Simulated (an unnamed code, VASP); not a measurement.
**SnSeS in two plane-wave programs**

One calculation is typed for both programs; each brings its own data sets. How far apart do they land? The cell is taken from a series of runs on this material, whose earlier steps may have relaxed, scaled, displaced or heated it; both programs get it as it stands.

Main program and level: unnamed code; plane waves, with VASP 6.6.1 beside it; PBEsol.

**1. Set-up**

The cell holds 3 atoms: 1 Sn, 1 S and 1 Se. Cell: a = 3.725 Å, b = 3.641 Å, c = 30.000 Å, α = 90.0°, β = 90.0°, γ = 120.8°. Vacuum lies along c.

**2. VASP: zone-centre phonons, PBEsol, pair 1**

Second derivatives magnify differences that forces hide, and they need a tight electronic threshold.

Lines of VASP's logs that name or quote its potential files are left out.

Input file INCAR:

```
SYSTEM = SnSeS
PREC = Accurate
ENCUT = 500
EDIFF = 1E-08
NELM = 120
ISMEAR = 0
SIGMA = 0.01
LREAL = .FALSE.
ALGO = Normal
GGA = PS
NBANDS = 19
LORBIT = 11
LWAVE = .FALSE.
LCHARG = .FALSE.
ISIF = 2
LDIPOL = .TRUE.
IDIPOL = 3
DIPOL = 0.5 0.5 0.332
LVHAR = .TRUE.
IBRION = 8
LASPH = .TRUE.
GGA_COMPAT = .FALSE.
EFERMI = MIDGAP
NELMDL = -8
KPAR = 2
```

Input file POSCAR:

```
SnSeS
1.0
    3.7245322168      0.0000000000      0.0000000000
   -1.8622661084      3.1287733314      0.0000000000
    0.0000000000      0.0000000000     30.0000000000
Sn S Se
1 1 1
Direct
    0.0003360462      0.0006720925      0.3339284408
    0.3345772291      0.6691544583      0.3830110544
    0.6650867246      0.3301734492      0.2797271717
```

Input file KPOINTS:

```
Automatic mesh
0
Gamma
9 9 1
0 0 0
```

The projector-augmented-wave data sets are Sn_d, S and Se (PBE family, release 64).

Launch:

```
$ mpirun -np 2 vasp_std
```

Numbers of over 12 decimals in the logs are rounded to 6 here.

The program printed:

```text
[banner, memory and clock lines left out]
running    2 mpi-ranks, on    1 nodes
 distrk:  each k-point on    1 cores,    2 groups
 distr:  one band on    1 cores,    1 groups

 POSCAR found type information on POSCAR SnS Se
 POSCAR found :  3 types and       3 ions
|                                                                             |
|               ----> ADVICE to this user running VASP <----                  |
|                                                                             |
|     You enforced a specific xc type in the INCAR file but a different       |
|     [... a line on the potential file left out ...]
|     I HOPE YOU KNOW WHAT YOU ARE DOING!                                     |
|                                                                             |

 LDA part: xc-table for (Slater+PW92), standard interpolation
 POSCAR, INCAR and KPOINTS ok, starting setup
 FFT: planning ... GRIDC
 FFT: planning ... GRID_SOFT
 FFT: planning ... GRID
 WAVECAR not read
 entering main loop
       N       E                     dE             d eps       ncg     rms          rms(c)
DAV:   1     0.179033028487E+03    0.17903E+03   -0.10349E+04  1150   0.100E+03
DAV:   2     0.824171154517E+01   -0.17079E+03   -0.16580E+03  1257   0.218E+02
DAV:   3    -0.132615689107E+02   -0.21503E+02   -0.21317E+02  1209   0.913E+01
DAV:   4    -0.138921357844E+02   -0.63057E+00   -0.62963E+00  1395   0.186E+01
DAV:   5    -0.139024713342E+02   -0.10336E-01   -0.10334E-01  1433   0.239E+00
DAV:   6    -0.139028046733E+02   -0.33334E-03   -0.33334E-03  1409   0.323E-01
DAV:   7    -0.139028083572E+02   -0.36839E-05   -0.36838E-05  1453   0.358E-02
DAV:   8    -0.139028084689E+02   -0.11168E-06   -0.11172E-06  1447   0.561E-03    0.696E+00
DAV:   9    -0.135584628095E+02    0.34435E+00   -0.74163E-01  1482   0.962E+00    0.475E+00
DAV:  10    -0.135270257182E+02    0.31437E-01   -0.36170E-01  1243   0.449E+00    0.692E-01
DAV:  11    -0.135177651838E+02    0.92605E-02   -0.58231E-02  1259   0.242E+00    0.396E-01
DAV:  12    -0.135177114301E+02    0.53754E-04   -0.62542E-03  1124   0.476E-01    0.154E-01
DAV:  13    -0.135176289803E+02    0.82450E-04   -0.63482E-04  1355   0.231E-01    0.744E-02
DAV:  14    -0.135176184970E+02    0.10483E-04   -0.75274E-05  1318   0.575E-02    0.356E-02
[...]
DAV:  24    -0.135178087728E+02   -0.19906E-05   -0.28917E-08   997   0.613E-04    0.721E-04
DAV:  25    -0.135178094090E+02   -0.63624E-06   -0.42480E-09  1123   0.393E-04    0.336E-04
DAV:  26    -0.135178104548E+02   -0.10458E-05   -0.16958E-08   871   0.347E-04    0.183E-04
DAV:  27    -0.135178107426E+02   -0.28779E-06   -0.21631E-09  1101   0.210E-04    0.205E-04
DAV:  28    -0.135178108656E+02   -0.12305E-06   -0.25827E-10  1080   0.117E-04    0.428E-05
DAV:  29    -0.135178108995E+02   -0.33875E-07    0.37346E-10  1025   0.578E-05    0.406E-05
DAV:  30    -0.135178109130E+02   -0.13545E-07    0.46236E-10   973   0.317E-05    0.946E-06
DAV:  31    -0.135178109175E+02   -0.44888E-08    0.48773E-10   908   0.188E-05
   1 F= -.13517811E+02 E0= -.13517811E+02  d E =0.000000E+00
 Linear response reoptimize wavefunctions to high precision
DAV:   1    -0.135178109200E+02   -0.24211E-08    0.48215E-10   950   0.160E-05
DAV:   2    -0.135178109200E+02   -0.45475E-10    0.49925E-10   844   0.667E-06
 Linear response DOF=           9
 Linear response progress:
  Degree of freedom:   1/  9
       N       E                     dE             d eps       ncg     rms          rms(c)
RMM:   1    -0.207494154628E+00   -0.20749E+00    0.94843E-01  1847   0.141E+01
RMM:   2    -0.212893040149E+00   -0.53989E-02   -0.14887E-02  2826   0.958E-01    0.835E-02
RMM:   3    -0.212846991799E+00    0.46048E-04   -0.12684E-03  3035   0.248E-01    0.464E-02
RMM:   4    -0.212618571272E+00    0.22842E-03   -0.16203E-04  3109   0.825E-02    0.192E-02
RMM:   5    -0.212533544556E+00    0.85027E-04   -0.24233E-05  3165   0.319E-02    0.529E-03
RMM:   6    -0.212539164733E+00   -0.56202E-05   -0.70640E-06  3416   0.121E-02    0.218E-03
[...]
RMM:  10    -0.101433353122E+00   -0.45808E-06   -0.32366E-07  3424   0.117E-04    0.279E-05
RMM:  11    -0.101433410022E+00   -0.56900E-07    0.67368E-07  3465   0.423E-05    0.799E-06
RMM:  12    -0.101433393155E+00    0.16867E-07    0.47128E-08  3398   0.159E-05    0.295E-06
RMM:  13    -0.101433393745E+00   -0.58963E-09   -0.94045E-09  3155   0.721E-06    0.122E-06
 first order change of Fermi-energy  -0.11854E-03
 force on displaced ion       2 direction 1 :  -3.211  -0.004   0.000
 Linear response progress:
  Degree of freedom:   5/  9
       N       E                     dE             d eps       ncg     rms          rms(c)
RMM:   1    -0.101603024413E+00   -0.10160E+00    0.16258E-02  2180   0.189E+00
RMM:   2    -0.100152710572E+00    0.14503E-02   -0.33039E-03  1693   0.394E-01    0.126E-01
RMM:   3    -0.100501327996E+00   -0.34862E-03   -0.45118E-04  1784   0.124E-01    0.557E-02
RMM:   4    -0.100798834282E+00   -0.29751E-03   -0.82667E-05  1888   0.578E-02    0.143E-02
RMM:   5    -0.100861638576E+00   -0.62804E-04   -0.93736E-06  1952   0.185E-02    0.677E-03
RMM:   6    -0.100842910277E+00    0.18728E-04   -0.11264E-06  1937   0.621E-03    0.256E-03
RMM:   7    -0.100854188300E+00   -0.11278E-04   -0.17097E-07  1894   0.231E-03    0.423E-04
[...]
RMM:  11    -0.132522148105E+00   -0.55277E-05   -0.35877E-07  1899   0.144E-03    0.176E-04
RMM:  12    -0.132525708031E+00   -0.35599E-05   -0.33196E-07  1870   0.111E-03    0.937E-05
RMM:  13    -0.132524634795E+00    0.10732E-05    0.83798E-07  1973   0.564E-04    0.546E-05
RMM:  14    -0.132523823987E+00    0.81081E-06    0.84186E-08  1803   0.393E-04    0.344E-05
RMM:  15    -0.132522681436E+00    0.11426E-05    0.24712E-07  1994   0.196E-04    0.137E-05
RMM:  16    -0.132522026482E+00    0.65495E-06    0.11189E-07  1937   0.933E-05    0.981E-06
RMM:  17    -0.132521683151E+00    0.34333E-06   -0.52030E-08  1918   0.596E-05    0.330E-06
RMM:  18    -0.132521583285E+00    0.99867E-07    0.26900E-08  1909   0.329E-05    0.179E-06
RMM:  19    -0.132521607540E+00   -0.24255E-07    0.40644E-08  2011   0.156E-05    0.837E-07
RMM:  20    -0.132521651719E+00   -0.44180E-07    0.61129E-09  1932   0.101E-05    0.662E-07
RMM:  21    -0.132521724313E+00   -0.72593E-07   -0.34003E-08  1832   0.821E-06    0.508E-07
RMM:  22    -0.132521793532E+00   -0.69219E-07   -0.12895E-08  1842   0.680E-06    0.345E-07
RMM:  23    -0.132521832046E+00   -0.38514E-07   -0.33423E-09  1854   0.558E-06    0.164E-07
RMM:  24    -0.132521837844E+00   -0.57985E-08   -0.29749E-09  1498   0.482E-06    0.644E-08
 first order change of Fermi-energy  -0.85481E+00
 force on displaced ion       2 direction 3 :   0.000  -0.267 -11.556
 Linear response progress:
  Degree of freedom:   7/  9
       N       E                     dE             d eps       ncg     rms          rms(c)
RMM:   1    -0.776616401062E-01   -0.77662E-01    0.53981E-02  3588   0.142E+00
RMM:   2    -0.776720403512E-01   -0.10400E-04   -0.23664E-03  2658   0.293E-01    0.879E-02
RMM:   3    -0.779049958441E-01   -0.23296E-03   -0.29756E-04  2975   0.917E-02    0.454E-02
RMM:   4    -0.781815057841E-01   -0.27651E-03   -0.78797E-05  3087   0.497E-02    0.783E-03
RMM:   5    -0.782051272210E-01   -0.23621E-04   -0.62074E-06  3245   0.131E-02    0.370E-03
RMM:   6    -0.781943979704E-01    0.10729E-04    0.23330E-08  3191   0.449E-03    0.104E-03
RMM:   7    -0.781986508836E-01   -0.42529E-05   -0.37817E-08  3170   0.151E-03    0.346E-04
RMM:   8    -0.781990671651E-01   -0.41628E-06   -0.47419E-09  3331   0.494E-04    0.687E-05
RMM:   9    -0.781990482866E-01    0.18878E-07   -0.50868E-09  3290   0.194E-04    0.151E-05
RMM:  10    -0.781989551744E-01    0.93112E-07   -0.57793E-10  3449   0.618E-05    0.628E-06
RMM:  11    -0.781989670674E-01   -0.11893E-07    0.48195E-09  3316   0.253E-05    0.398E-06
RMM:  12    -0.781989813852E-01   -0.14318E-07    0.90675E-09  3371   0.116E-05    0.121E-06
RMM:  13    -0.781989817341E-01   -0.34891E-09    0.36462E-09  2973   0.491E-06    0.551E-07
 first order change of Fermi-energy  -0.37209E-03
 force on displaced ion       3 direction 1 :  -3.469   0.002  -0.001
 Linear response progress:
  Degree of freedom:   8/  9
       N       E                     dE             d eps       ncg     rms          rms(c)
RMM:   1    -0.776007692541E-01   -0.77601E-01    0.46912E-02  2167   0.142E+00
RMM:   2    -0.770650828836E-01    0.53569E-03   -0.24850E-03  1623   0.298E-01    0.867E-02
RMM:   3    -0.772973488631E-01   -0.23227E-03   -0.29407E-04  1802   0.911E-02    0.452E-02
RMM:   4    -0.775728156133E-01   -0.27547E-03   -0.61419E-05  1874   0.485E-02    0.760E-03
RMM:   5    -0.775992662370E-01   -0.26451E-04   -0.54588E-06  1990   0.139E-02    0.371E-03
RMM:   6    -0.775894923901E-01    0.97738E-05   -0.77403E-07  1944   0.475E-03    0.103E-03
RMM:   7    -0.775932985181E-01   -0.38061E-05   -0.10814E-07  1917   0.157E-03    0.388E-04
RMM:   8    -0.775938454365E-01   -0.54692E-06   -0.22359E-08  1999   0.522E-04    0.122E-04
RMM:   9    -0.775938624787E-01   -0.17042E-07   -0.44527E-08  1986   0.175E-04    0.324E-05
RMM:  10    -0.775937408917E-01    0.12159E-06    0.44612E-08  2009   0.823E-05    0.908E-06
RMM:  11    -0.775937335370E-01    0.73546E-08   -0.43018E-08  2090   0.359E-05    0.719E-06
 first order change of Fermi-energy  -0.37442E+00
 force on displaced ion       3 direction 2 :   0.000  -3.648  -0.193
 Linear response progress:
  Degree of freedom:   9/  9
       N       E                     dE             d eps       ncg     rms          rms(c)
RMM:   1    -0.136128956051E+00   -0.13613E+00   -0.25214E-02  2194   0.194E+00
RMM:   2    -0.111766515991E+00    0.24362E-01   -0.11509E-02  1929   0.578E-01    0.159E-01
RMM:   3    -0.110002530750E+00    0.17640E-02   -0.26019E-03  1729   0.220E-01    0.866E-02
RMM:   4    -0.109805583612E+00    0.19695E-03   -0.28030E-04  1848   0.927E-02    0.405E-02
RMM:   5    -0.109862283341E+00   -0.56700E-04   -0.69967E-05  1972   0.396E-02    0.254E-02
RMM:   6    -0.110024209928E+00   -0.16193E-03   -0.28073E-05  1943   0.246E-02    0.587E-03
RMM:   7    -0.110093591107E+00   -0.69381E-04   -0.38421E-06  1991   0.849E-03    0.311E-03
RMM:   8    -0.110183306321E+00   -0.89715E-04   -0.23917E-06  1880   0.591E-03    0.181E-03
RMM:   9    -0.110191252934E+00   -0.79466E-05   -0.66508E-07  1860   0.271E-03    0.737E-04
RMM:  10    -0.110231109084E+00   -0.39856E-04   -0.19343E-06  1787   0.343E-03    0.468E-04
RMM:  11    -0.110233846923E+00   -0.27378E-05   -0.17438E-07  1880   0.114E-03    0.242E-04
RMM:  12    -0.110238977815E+00   -0.51309E-05   -0.20151E-07  1870   0.136E-03    0.116E-04
RMM:  13    -0.110238693867E+00    0.28395E-06    0.36039E-07  1852   0.717E-04    0.993E-05
RMM:  14    -0.110237815380E+00    0.87849E-06   -0.45884E-07  1979   0.456E-04    0.589E-05
[...]
RMM:  18    -0.110234841886E+00    0.11889E-06    0.11826E-08  2037   0.385E-05    0.375E-06
RMM:  19    -0.110234807718E+00    0.34168E-07    0.36159E-08  1949   0.208E-05    0.173E-06
RMM:  20    -0.110234836956E+00   -0.29239E-07    0.11339E-09  1923   0.148E-05    0.142E-06
RMM:  21    -0.110234912984E+00   -0.76028E-07    0.20452E-08  1832   0.106E-05    0.101E-06
RMM:  22    -0.110235000729E+00   -0.87745E-07    0.26937E-09  1827   0.958E-06    0.508E-07
RMM:  23    -0.110235060507E+00   -0.59777E-07   -0.42948E-09  1886   0.688E-06    0.535E-07
RMM:  24    -0.110235080946E+00   -0.20440E-07    0.37976E-09  1767   0.554E-06    0.325E-07
RMM:  25    -0.110235086722E+00   -0.57762E-08   -0.59912E-10  1560   0.512E-06    0.113E-07
 first order change of Fermi-energy  -0.18124E+01
 force on displaced ion       3 direction 3 :  -0.000  -0.180 -11.612
 Linear response finished
```

Parts of OUTCAR (step 2):

```text
ion  position               nearest neighbor table
   1  0.000  0.001  0.334-   2 2.56   2 2.59   2 2.59   3 2.65   3 2.68   3 2.68
   2  0.335  0.669  0.383-   1 2.56   1 2.59   1 2.59
   3  0.665  0.330  0.280-   1 2.65   1 2.68   1 2.68

  LATTYP: Found a base centered orthorhombic cell.
 ALAT       =     3.7245322168
 B/A-ratio  =     1.6800892833
 C/A-ratio  =     8.0547027798

 Subroutine GETGRP returns: Found  2 space group operations
 (whereof  2 operations were pure point group operations)

The static configuration has the point symmetry C_1h.

 Found     25 irreducible k-points:

   k-points           NKPTS =     25   k-points in BZ     NKDIM =     25   number of bands    NBANDS=     19

   dimension x,y,z NGX =    28 NGY =   28 NGZ =  224
   dimension x,y,z NGXF=    56 NGYF=   56 NGZF=  448

   ENCUT  =  500.0 eV  36.75 Ry    6.06 a.u.   6.79  6.64 54.70*2*pi/ulx,y,z

   NELECT =      26.0000    total number of electrons

 k-points in reciprocal lattice and weights: Automatic mesh
   0.00000000  0.00000000  0.00000000       0.012
   0.11111111 -0.00000000  0.00000000       0.049
   0.22222222  0.00000000  0.00000000       0.049
   0.33333333 -0.00000000  0.00000000       0.049
   0.44444444  0.00000000  0.00000000       0.049
   0.00000000  0.11111111  0.00000000       0.025
   0.11111111  0.11111111  0.00000000       0.049
   0.22222222  0.11111111  0.00000000       0.049
   0.33333333  0.11111111  0.00000000       0.049
[...]
0.00000000  0.44444444  0.00000000       0.025
   0.11111111  0.44444444  0.00000000       0.025

 dipolmoment           0.000000      0.000000      0.018911 electrons x Angstroem

 average (electrostatic) potential at core
       1-110.3712       2 -94.7269       3 -61.0823

  Total        0.4498689      1.6595478      0.0247982      0.0000000     -0.0000519      0.0000000
  in kB        2.0617190      7.6055960      0.1136486      0.0000000     -0.0002380      0.0000000
  external PRESSURE =       3.2603212 kB  Pullay stress =       0.0000000 kB

  energy-cutoff  :      500.00
  volume of cell :      349.60
      direct lattice vectors                 reciprocal lattice vectors
     3.724532217  0.000000000  0.000000000     0.268490093  0.159807038  0.000000000
    -1.862266108  3.128773331  0.000000000     0.000000000  0.319614077  0.000000000
     0.000000000  0.000000000 30.000000000     0.000000000  0.000000000  0.033333333

 POSITION                                       TOTAL-FORCE (eV/Angst)
 -----------------------------------------------------------------------------------
     -0.00000      0.00210     10.01785         0.000000      0.002255      0.016484
     -0.00000      2.09363     11.49033         0.000000     -0.001151      0.005523
      1.86227      1.03304      8.39182         0.000000     -0.001104     -0.022007
 -----------------------------------------------------------------------------------
    total drift:                                0.000000      0.000033      0.001070

 Eigenvectors and eigenvalues of the dynamical matrix
 ----------------------------------------------------

   1 f  =   10.344350 THz    64.995467 2PiTHz  345.050369 cm-1    42.780774 meV
             X         Y         Z           dx          dy          dz
     -0.000000  0.002103 10.017853    -0.000000   -0.026530   -0.443121
     -0.000000  2.093633 11.490332    -0.000000    0.035223    0.876039
      1.862266  1.033038  8.391815     0.000000    0.009923    0.184818

   2 f  =    6.709214 THz    42.155235 2PiTHz  223.795292 cm-1    27.747067 meV
             X         Y         Z           dx          dy          dz
     -0.000000  0.002103 10.017853    -0.000000    0.042015    0.368415
     -0.000000  2.093633 11.490332     0.000000   -0.040116    0.369047
      1.862266  1.033038  8.391815     0.000000   -0.026082   -0.850894

   3 f  =    5.909027 THz    37.127509 2PiTHz  197.103908 cm-1    24.437759 meV
             X         Y         Z           dx          dy          dz
     -0.000000  0.002103 10.017853     0.000000    0.528555   -0.031782
     -0.000000  2.093633 11.490332    -0.000000   -0.837608    0.021289
      1.862266  1.033038  8.391815     0.000000   -0.115776    0.064610

   4 f  =    5.558185 THz    34.923108 2PiTHz  185.401106 cm-1    22.986797 meV
             X         Y         Z           dx          dy          dz
     -0.000000  0.002103 10.017853    -0.521669   -0.000000    0.000000
     -0.000000  2.093633 11.490332     0.847365   -0.000000    0.000000
      1.862266  1.033038  8.391815     0.099168   -0.000000    0.000000

   5 f  =    4.096239 THz    25.737431 2PiTHz  136.635837 cm-1    16.940677 meV
             X         Y         Z           dx          dy          dz
     -0.000000  0.002103 10.017853     0.000000   -0.447602    0.004020
     -0.000000  2.093633 11.490332     0.000000   -0.395390    0.000772
      1.862266  1.033038  8.391815    -0.000000    0.801641   -0.025958

   6 f  =    4.017462 THz    25.242461 2PiTHz  134.008124 cm-1    16.614882 meV
             X         Y         Z           dx          dy          dz
     -0.000000  0.002103 10.017853     0.459649    0.000000   -0.000000
     -0.000000  2.093633 11.490332     0.377079    0.000000   -0.000000
      1.862266  1.033038  8.391815    -0.804073   -0.000000    0.000000

   7 f/i=    0.001613 THz     0.010136 2PiTHz    0.053811 cm-1     0.006672 meV
             X         Y         Z           dx          dy          dz
     -0.000000  0.002103 10.017853     0.718737   -0.000000   -0.000000
     -0.000000  2.093633 11.490332     0.373878   -0.000000   -0.000000
      1.862266  1.033038  8.391815     0.586201   -0.000000   -0.000000

   8 f/i=    0.005469 THz     0.034363 2PiTHz    0.182429 cm-1     0.022618 meV
             X         Y         Z           dx          dy          dz
     -0.000000  0.002103 10.017853    -0.000000   -0.719505   -0.000652
     -0.000000  2.093633 11.490332    -0.000000   -0.373082   -0.000392
      1.862266  1.033038  8.391815    -0.000000   -0.585766   -0.000435

   9 f/i=    1.396622 THz     8.775236 2PiTHz   46.586300 cm-1     5.775962 meV
             X         Y         Z           dx          dy          dz
     -0.000000  0.002103 10.017853     0.000000    0.011151   -0.816632
     -0.000000  2.093633 11.490332     0.000000   -0.006261   -0.309688
      1.862266  1.033038  8.391815     0.000000   -0.008232   -0.486800

 ELASTIC MODULI CONTR FROM IONIC RELAXATION (kBar)
 Direction    XX          YY          ZZ          XY          YZ          ZX
 --------------------------------------------------------------------------------
 XX         -48.6003    -44.0131   -107.9616      0.0000      7.4023     -0.0000
 YY         -44.0131    -52.6190   -107.3949      0.0000    -19.7693     -0.0000
 ZZ        -107.9616   -107.3949   -252.8883      0.0000     -2.6075     -0.0000
 XY           0.0000      0.0000      0.0000     -1.1293     -0.0000      6.8691
 YZ           7.4023    -19.7693     -2.6075     -0.0000    -61.0536      0.0000
 ZX          -0.0000     -0.0000     -0.0000      6.8691      0.0000    -92.7536
 --------------------------------------------------------------------------------

 vacuum level on the upper side and lower side of the slab         2.326         2.032
```

The gap is read on the k-mesh alone, so it is an upper bound where the band edges lie off the mesh. Energies printed during the response cycles are not total energies of the cell. The PAW data sets were made with PBE, which is usual practice but a small mismatch for other functionals.

**Correction: the dipole correction in a response run**

The input of VASP's phonon run in step 2 combines linear response (IBRION = 8) with the dipole correction (LDIPOL). VASP doesn't warn of that, but in this version the combination can spoil the modes that move atoms along the normal. The modes show it: a free slab can be moved in any direction at no cost, so three of them must be zero, yet only two lie within 10 cm⁻¹ of zero.

The rerun leaves the dipole correction out. Changes to INCAR:

```diff
-LDIPOL = .TRUE.
-IDIPOL = 3
-DIPOL = 0.5 0.5 0.332
-LVHAR = .TRUE.
-KPAR = 2
+KPAR = 8
```

KPAR shares the k points among the ranks. The runs of the test:

| run | LDIPOL |
| --- | --- |
| first run | on |
| rerun | off |
| finite displacements | on |

The modes in cm⁻¹, with imaginary ones negative and each column sorted, so that a row need not be the same vibration throughout:

| no. | first run | rerun | finite displacements |
| --- | --- | --- | --- |
| 1 | -46.6 | -0.3 | -0.2 |
| 2 | -0.2 | -0.2 | 0.0 |
| 3 | -0.1 | -0.1 | 0.0 |
| 4 | 134.0 | 134.0 | 134.0 |
| 5 | 136.6 | 136.6 | 136.6 |
| 6 | 185.4 | 185.4 | 185.5 |
| 7 | 197.1 | 197.0 | 197.1 |
| 8 | 223.8 | 228.3 | 228.3 |
| 9 | 345.1 | 335.5 | 336.0 |

Finite displacements (IBRION = 6) are an independent check, and do work with the dipole correction. Row by row, the rerun and that check differ by at most 0.6 cm⁻¹. Differences are taken before rounding. The first run was on 2 MPI ranks of Intel Xeon 6975P-C (Granite Rapids), shared host. The new runs used another build of VASP 6.6.1, on 8 MPI ranks of AMD EPYC (Zen 4) in a virtual machine, shared host.

Row by row, the first run and the rerun differ most at no. 1 (-46.6 against -0.3 cm⁻¹) and no. 9 (345.1 against 335.5 cm⁻¹). The new values replace the first ones. The other numbers above are still those of the first settings.

(Part 1 of 3 ends here.)

[Lines on the potential files, build, host, timing and source positions are cut from VASP's logs without a mark.]

[Logs are printed without paths, hosts, clocks, repeated set-up lines and the standing remarks that a program may print on its own settings, such as how far it seeks lower states.]

[Hosts, paths, dates, database ids (printed as entryN), source tags and the programs' standing remarks are cut or masked in the printed files.]

[VASP runs that did not converge can be left out without a line of their own.]
